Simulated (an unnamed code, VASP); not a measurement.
# Cross-check of CdTe between VASP and the unnamed code, part 2 of 2

One calculation is typed for both programs; each brings its own data sets and cutoff. How far apart do they land?  The cell comes out of the VASP series on this material, whose earlier steps may have relaxed, scaled or displaced it; both programs get it as it stands.

VASP 6.6.1 and the unnamed code.

So far. Step 2 (unnamed code: single point, r2SCAN): The run ends at a pressure of 0.26 GPa. Step 3 (VASP: single point, r2SCAN): The run ends at a pressure of 0.03 GPa.

### Step 6. The unnamed code: band structure, r2SCAN

Level of this step: the unnamed code beside VASP: Kohn-Sham DFT, plane waves, r2SCAN (unnamed code).

The same cell, functional, mesh and smearing now go to the unnamed code, which takes its cutoff from its data sets.

The cell comes out of the VASP series on this material, whose earlier steps may have relaxed, scaled or displaced it; both programs get it as it stands.

input.yaml reads:

```yaml
crystal:
  lattice:
    - [0.0, 3.2723304032, 3.2723304032]
    - [3.2723304032, 0.0, 3.2723304032]
    - [3.2723304032, 3.2723304032, 0.0]
  atoms:
    - { symbol: Cd, position: [0.0, 0.0, 0.0] }
    - { symbol: Te, position: [0.25, 0.25, 0.25] }
hamiltonian:
  xc: r2scan
  pseudopotentials: { kind: paw }
kpoints:
  mp_grid: { grid: [6, 6, 6] }
  band_path:
    path:
      - [0.0, 0.0, 0.0]
      - [0.16667, 0.0, 0.16667]
      - [0.33333, 0.0, 0.33333]
      - [0.5, 0.0, 0.5]
      - [0.5, 0.08333, 0.58333]
      - [0.5, 0.18333, 0.68333]
      - [0.5, 0.25, 0.75]
      - [0.45, 0.3, 0.75]
      - [0.40833, 0.34167, 0.75]
      - [0.35, 0.35, 0.7]
      - [0.225, 0.225, 0.45]
      - [0.075, 0.075, 0.15]
      - [0.03333, 0.03333, 0.03333]
      - [0.23333, 0.23333, 0.23333]
      - [0.4, 0.4, 0.4]
      - [0.51667, 0.46667, 0.51667]
      - [0.55833, 0.38333, 0.55833]
      - [0.60833, 0.28333, 0.60833]
      - [0.60833, 0.25, 0.64167]
      - [0.55833, 0.25, 0.69167]
      - [0.51667, 0.25, 0.73333]
      - [0.5, 0.3, 0.7]
      - [0.5, 0.38333, 0.61667]
      - [0.5, 0.48333, 0.51667]
      - [0.475, 0.475, 0.55]
      - [0.425, 0.425, 0.65]
      - [0.38333, 0.38333, 0.73333]
      - [0.59167, 0.18333, 0.59167]
      - [0.55, 0.1, 0.55]
      - [0.5, 0.0, 0.5]
    npoints: 1
scf:
  occupations: { method: gaussian, width: 0.05 }
  n_extra_bands: 7
output:
  forces: true
  stress: true
  eigenvalues: true
  write_density: true
  write_potential: true
  elf: true
  volumetric_format: npy
```

Started as:

```
dft run input.yaml --threads 2 --pin off --max-ram 4608MiB --backend cpu --events-out ev --progress --plain --runs-dir out
```

Numbers of over 12 decimals in the logs are rounded to 6 here.

The program printed:

```text
[...]
Crystal: 2 atoms, lattice volume = 70.081 Å³
Basis set: ecut = 500 eV, 1807 PW (Γ), exchange–correlation on 144×144×144 points (64 copies of the dense FFT grid, shifted against one another)
Bands: 25, of which v1, the nominal top of the filled ones, is band 18 counted from 1 (17 counted from 0)
Symmetry: 24 space group operations
[...]
k-point 0: bands = [... 14 lower, -1.4408, 6.8012, 6.8012, 6.8012, 7.9846, 11.8733, 11.8733, 11.8733, ... 3 higher]
  k-point 1: bands = [... 14 lower, -1.4417, 5.1651, 6.5855, 6.5855, 9.0167, 11.9231, 12.2054, 12.2054, ... 3 higher]
  k-point 2: bands = [... 14 lower, -1.3257, 3.3210, 6.2185, 6.2185, 9.1206, 12.4703, 12.4703, 13.4002, ... 3 higher]
  k-point 15: bands = [... 14 lower, -0.8858, 2.7037, 4.6505, 4.7606, 10.8354, 10.9217, 13.9478, 14.2089, ... 3 higher]
[key lines of the parts left out:]
SCF converged after 6 iterations
Free energy (F): -15264.136107 eV
Fermi energy:    7.394018 eV
P = ⅓ Tr σ = 0.2569 GPa (2.569 kbar)
```

It took 3.4 s on 2 threads of Intel Xeon 6975P-C (Granite Rapids), shared host; peak memory 0.57 GiB; 6 s of CPU time.

### Step 7. Side by side

The two programs side by side:

```csv
quantity,unnamed code,VASP,difference
pressure (GPa),0.26,0.03,+0.22
gap over the path points (eV),1.183,1.175,+0.009
```

Levels at points of the path, from each program's valence-band top (eV; 4 filled, then empty):

```csv
k (reciprocal lattice),unnamed code,VASP
0.000 0.000 0.000,-8.24 0.00 0.00 0.00 1.18 5.07 5.07,-8.20 0.00 0.00 0.00 1.17 5.05 5.05
0.167 0.000 0.167,-8.23 -1.63 -0.57 -0.57 2.80 4.14 6.01,-8.19 -1.64 -0.58 -0.58 2.80 4.13 5.99
0.333 0.000 0.333,-8.03 -3.38 -1.44 -1.44 3.08 3.50 7.78,-8.00 -3.39 -1.45 -1.45 3.07 3.50 7.78
0.500 0.000 0.500,-7.74 -4.20 -1.80 -1.80 2.95 3.00 9.27,-7.71 -4.21 -1.81 -1.81 2.94 2.99 9.29
0.500 0.083 0.583,-7.72 -4.17 -1.92 -1.89 3.27 3.30 8.55,-7.69 -4.18 -1.93 -1.90 3.26 3.29 8.54
0.500 0.183 0.683,-7.68 -4.08 -2.19 -2.06 4.19 4.33 6.85,-7.65 -4.10 -2.20 -2.08 4.18 4.32 6.84
0.500 0.250 0.750,-7.67 -4.06 -2.26 -2.11 4.57 4.95 6.07,-7.63 -4.08 -2.27 -2.12 4.57 4.95 6.05
0.450 0.300 0.750,-7.68 -4.07 -2.38 -1.86 4.03 4.86 6.58,-7.65 -4.08 -2.39 -1.87 4.02 4.86 6.57
0.408 0.342 0.750,-7.70 -4.08 -2.46 -1.58 3.42 4.84 7.37,-7.67 -4.10 -2.47 -1.59 3.41 4.84 7.36
0.350 0.350 0.700,-7.72 -4.05 -2.54 -1.36 3.34 5.25 7.54,-7.68 -4.06 -2.55 -1.37 3.33 5.25 7.53
```

Among the levels compared (up to four filled and three empty ones at each point), filled levels agree within 40 meV and empty ones within 24 meV.

### Step 8. VASP: dielectric response, r2SCAN

The response to a field tests empty states and converges slowly with the mesh.

INCAR reads:

```
SYSTEM = CdTe
PREC = Accurate
ENCUT = 400
EDIFF = 1E-07
NELM = 100
ISMEAR = 0
SIGMA = 0.01
LREAL = .FALSE.
ALGO = Normal
METAGGA = R2SCAN
LASPH = .TRUE.
NBANDS = 15
LORBIT = 11
LWAVE = .FALSE.
LCHARG = .FALSE.
LCALCEPS = .TRUE.
LPEAD = .TRUE.
```

POSCAR reads:

```
CdTe
1.0
    0.0000000000      3.2723304032      3.2723304032
    3.2723304032      0.0000000000      3.2723304032
    3.2723304032      3.2723304032      0.0000000000
Cd Te
1 1
Direct
    0.0000000000      0.0000000000      0.0000000000
    0.2500000000      0.2500000000      0.2500000000
```

KPOINTS reads:

```
Automatic mesh
0
Gamma
5 5 5
0 0 0
```

The projector-augmented-wave data sets are Cd and Te (PBE family, release 64).

Started as:

```
mpirun -np 2 vasp_std
```

The program printed:

```text
[banner, memory and clock lines left out]
running    2 mpi-ranks, on    1 nodes
[...]
[... a notice as in an earlier step ...]

 LDA part: xc-table for (None), standard interpolation
 [... a notice as in an earlier step ...]

 POSCAR, INCAR and KPOINTS ok, starting setup
[...]
entering main loop
       N       E                     dE             d eps       ncg     rms          rms(c)
DAV:   1     0.441074005596E+02    0.44107E+02   -0.73805E+03   320   0.804E+02
DAV:   2    -0.481638949659E+02   -0.92271E+02   -0.88461E+02   384   0.223E+02
DAV:   3    -0.511870262308E+02   -0.30231E+01   -0.30190E+01   384   0.430E+01
DAV:   4    -0.512095544561E+02   -0.22528E-01   -0.22527E-01   480   0.325E+00
[...]
DAV:  15    -0.466283887325E+02    0.43474E-06   -0.34770E-07   368   0.790E-03    0.257E-03
DAV:  16    -0.466283888458E+02   -0.11329E-06   -0.34314E-08   192   0.124E-03    0.545E-04
DAV:  17    -0.466283889115E+02   -0.65733E-07   -0.88950E-09   200   0.923E-04
[...]
p_tot=(  0.985E+01  0.985E+01  0.987E+01 )
dp_tot=(  0.304E-04  0.183E-04  0.238E-01 )  diag[e(oo)]=(    ---      ---    7.13582 )
DMP:  11    -0.466288166619E+02   -0.30797E-06   -0.25764E-06   624   0.332E-06   0.600E-06
 p_tot=(  0.985E+01  0.985E+01  0.987E+01 )
dp_tot=(  0.278E-04  0.158E-04  0.238E-01 )  diag[e(oo)]=(    ---      ---    7.14650 )
DMP:  12    -0.466288168819E+02   -0.21996E-06   -0.18287E-06   624   0.221E-06   0.454E-06
 p_tot=(  0.985E+01  0.985E+01  0.987E+01 )
dp_tot=(  0.253E-04  0.134E-04  0.238E-01 )  diag[e(oo)]=(    ---      ---    7.15816 )
DMP:  13    -0.466288170414E+02   -0.15945E-06   -0.12827E-06   624   0.145E-06   0.338E-06
 p_tot=(  0.985E+01  0.985E+01  0.987E+01 )
dp_tot=(  0.246E-04  0.128E-04  0.239E-01 )  diag[e(oo)]=(    ---      ---    7.16951 )
DMP:  14    -0.466288171541E+02   -0.11280E-06   -0.88824E-07   624   0.958E-07   0.243E-06
 p_tot=(  0.985E+01  0.985E+01  0.987E+01 )
dp_tot=(  0.252E-04  0.134E-04  0.239E-01 )  diag[e(oo)]=(    ---      ---    7.17907 )
DMP:  15    -0.466288172333E+02   -0.79125E-07   -0.61998E-07   624   0.652E-07   0.173E-06
 final diagonalization full
 p_tot=(  0.985E+01  0.985E+01  0.987E+01 )
dp_tot=(  0.258E-04  0.139E-04  0.240E-01 )  diag[e(oo)]=(    ---      ---    7.18642 )
   1 F= -.46628817E+02 E0= -.46628817E+02  d E =-.466740E-27
```

OUTCAR, selected parts (step 8):

```text
 MACROSCOPIC STATIC DIELECTRIC TENSOR (including local field effects)
 ------------------------------------------------------
           7.186298    -0.000000    -0.000000
          -0.000000     7.186298     0.000000
          -0.000000     0.000000     7.186298
 ------------------------------------------------------

  Total        0.0399793      0.0399793      0.0399793     -0.0000000     -0.0000000      0.0000000
  in kB        0.9139952      0.9139952      0.9139952     -0.0000000     -0.0000000      0.0000000
  external PRESSURE =       0.9139952 kB  Pullay stress =       0.0000000 kB

 POSITION                                       TOTAL-FORCE (eV/Angst)
 -----------------------------------------------------------------------------------
      0.00000      0.00000      0.00000        -0.000000     -0.000000     -0.000000
      1.63617      1.63617      1.63617         0.000000      0.000000      0.000000
 -----------------------------------------------------------------------------------
    total drift:                               -0.000007     -0.000007     -0.000007

[... 1 part as in an earlier step ...]

[... 1 further part left out ...]
```

The log warns that the applied field is near the limit of Zener tunnelling for this mesh, so the response is less certain.

### Step 9. The unnamed code: dielectric response, r2SCAN

The same cell, functional and mesh now go to the unnamed code, which takes its cutoff from its data sets.

The cell comes out of the VASP series on this material, whose earlier steps may have relaxed, scaled or displaced it; both programs get it as it stands.

input.yaml, the sections that differ from step 6:

```yaml
kpoints:
  mp_grid: { grid: [5, 5, 5] }
scf:
  occupations: { method: fixed }
dielectric:
  method: response
# crystal, hamiltonian: as in step 6
# output: removed
```

Started as:

```
dft run input.yaml --threads 2 --pin off --max-ram 4608MiB --backend cpu --events-out ev --progress --plain --runs-dir out
```

The program printed:

```text
[...]
Crystal: 2 atoms, lattice volume = 70.081 Å³
Basis set: ecut = 500 eV, 1807 PW (Γ), exchange–correlation on 144×144×144 points (64 copies of the dense FFT grid, shifted against one another)
Bands: 22, of which v1, the nominal top of the filled ones, is band 18 counted from 1 (17 counted from 0)
Symmetry: 24 space group operations
k-points: 27 of 125 (irreducible under 4 space group operations, time reversal used)
[...]
site 0:
         2.24021    0.00000   -0.00000
         0.00000    2.24021    0.00000
        -0.00000   -0.00000    2.24021
    site 1:
        -2.24021    0.00000    0.00000
        -0.00000   -2.24021   -0.00000
         0.00000    0.00000   -2.24021
  Z* charge neutrality: 1.451e-3 e pre-enforcement
  solved inside a basis spanned on kpoints, on 8×8×8 k-points transformed towards the longest dipole: ε∞ is read to err by 2.3e-2, Z* by 2.2e-2 e (field_mesh: kpoints solves on kpoints); Z* is corrected for what the basis lacks
[key lines of the parts left out:]
SCF converged after 8 iterations
Free energy (F): -15264.126386 eV
Fermi energy:    6.805831 eV
```

It took 60 s on 2 threads; peak memory 1.1 GiB; 1.9 min of CPU time.

### Step 10. Differences

What differs besides the data sets and the points named for the pairs above, as far as they apply: VASP's response is taken on the typed mesh, the unnamed code refines its own for the field response alone. Total energies have different zeros and are not compared.

Compared:

```csv
quantity,unnamed code,VASP,difference
ε∞ xx,7.51,7.19,+4.51 %
ε∞ yy,7.51,7.19,+4.51 %
ε∞ zz,7.51,7.19,+4.51 %
Born charge of Cd1 (mean of the diagonal) (e),2.24,2.23,+0.01
Born charge of Te2 (mean of the diagonal) (e),-2.24,-2.23,-0.01
```

### Step 11. Results

| Item | Value |
| --- | --- |
| difference in gap on the k mesh (single point, r2SCAN) | 0.0089 eV |
| difference in gap over the path points (band structure, r2SCAN) | 0.0089 eV |
| difference in ε∞ xx (dielectric response, r2SCAN) | 4.5 % |

**Reading.** The difference in ε∞ xx is 4.5 % (dielectric response, r2SCAN), within the 5 % picked in this series as the mark of a large difference. 1 further run on this material is not shown. How closely two codes agree says nothing of how well the functional describes the real material.

### Rerun: the field's strength, and how tightly its response was converged

The log of VASP's dielectric run in step 8 has this warning:

```text
 -----------------------------------------------------------------------------
|                                                                             |
|           W    W    AA    RRRRR   N    N  II  N    N   GGGG   !!!           |
|           W    W   A  A   R    R  NN   N  II  NN   N  G    G  !!!           |
|           W    W  A    A  R    R  N N  N  II  N N  N  G       !!!           |
|           W WW W  AAAAAA  RRRRR   N  N N  II  N  N N  G  GGG   !            |
|           WW  WW  A    A  R   R   N   NN  II  N   NN  G    G                |
|           W    W  A    A  R    R  N    N  II  N    N   GGGG   !!!           |
|                                                                             |
|     One or more components of EFIELD_PEAD are too large for comfort. In     |
|     all probability, you are too near to the onset of Zener tunneling.      |
|                                                                             |
|          e |E dot A_1| =  0.00000 > 1/10, E_g/N_1 =  0.02344                |
|          e |E dot A_2| =  0.03272 > 1/10, E_g/N_2 =  0.02344                |
|          e |E dot A_3| =  0.03272 > 1/10, E_g/N_3 =  0.02344                |
|                                                                             |
|     Possible SOLUTIONS:                                                     |
|      ) Choose a smaller electric field.                                     |
|      ) Use a less dense grid of k-points.                                   |
|                                                                             |
 -----------------------------------------------------------------------------
```

A finite field only has a stable state while its potential drop over the cells that the k mesh samples stays well below the gap. This field is past VASP's margin for that.

The rerun applies a weaker field. A weak field changes the energy so little that EDIFF has to be far tighter too. Changes to INCAR:

```diff
-EDIFF = 1E-07
+EDIFF = 1E-11
-NELM = 100
+NELM = 500
+EFIELD_PEAD = 0.002 0.002 0.002
```

The runs of the test:

| run | field (eV/Å) | ε∞ xx | Born charge xx of the first Cd (e) | Born charge xx of the first Te (e) |
| --- | --- | --- | --- | --- |
| first run | 0.01 | 7.186 | 2.227 | -2.227 |
| tighter thresholds | 0.01 | 7.232 | 2.236 | -2.236 |
| test | 0.004 | 7.231 | 2.236 | -2.236 |
| rerun | 0.002 | 7.230 | 2.236 | -2.236 |

The last step of the series changes these results by at most 0.001 in ε∞ and 0.001 e, which is about how well the rerun is converged in this setting. The warning on the field is gone from the rerun's log. The first run was on 2 MPI ranks of Intel Xeon 6975P-C (Granite Rapids), shared host. The new runs used another build of VASP 6.6.1, on 4 MPI ranks of AMD EPYC (Zen 4) in a virtual machine, shared host.

ε∞ xx goes from 7.186 to 7.230 (+0.6 %) and the Born charge xx of the first Cd goes from 2.227 to 2.236 e (+0.4 %). The second row already has most of that change, so it comes mainly from how the first run was converged. The other numbers above are still those of the first settings.

Beside the unnamed code, whose run is unchanged (differences are the unnamed code less VASP):

| quantity | unnamed code | VASP, first | VASP, rerun | difference, first | difference, rerun |
| --- | --- | --- | --- | --- | --- |
| ε∞ xx | 7.511 | 7.186 | 7.230 | +0.324 | +0.281 |
| mean Born charge of the first Cd (e) | 2.240 | 2.227 | 2.236 | +0.013 | +0.004 |
| mean Born charge of the first Te (e) | -2.240 | -2.227 | -2.236 | -0.013 | -0.004 |

The rerun lies closer to the unnamed code in every row, so VASP's set-up was at least part of the first difference there.

[Lines on the potential files, build, host, timing and source positions are cut from VASP's logs without a mark.]

[Logs are printed without paths, hosts, clocks, repeated set-up lines and the standing remarks that a program may print on its own settings, such as how far it seeks lower states.]

[Hosts, paths, dates, database ids (printed as entryN), source tags and the programs' standing remarks are cut or masked in the printed files.]
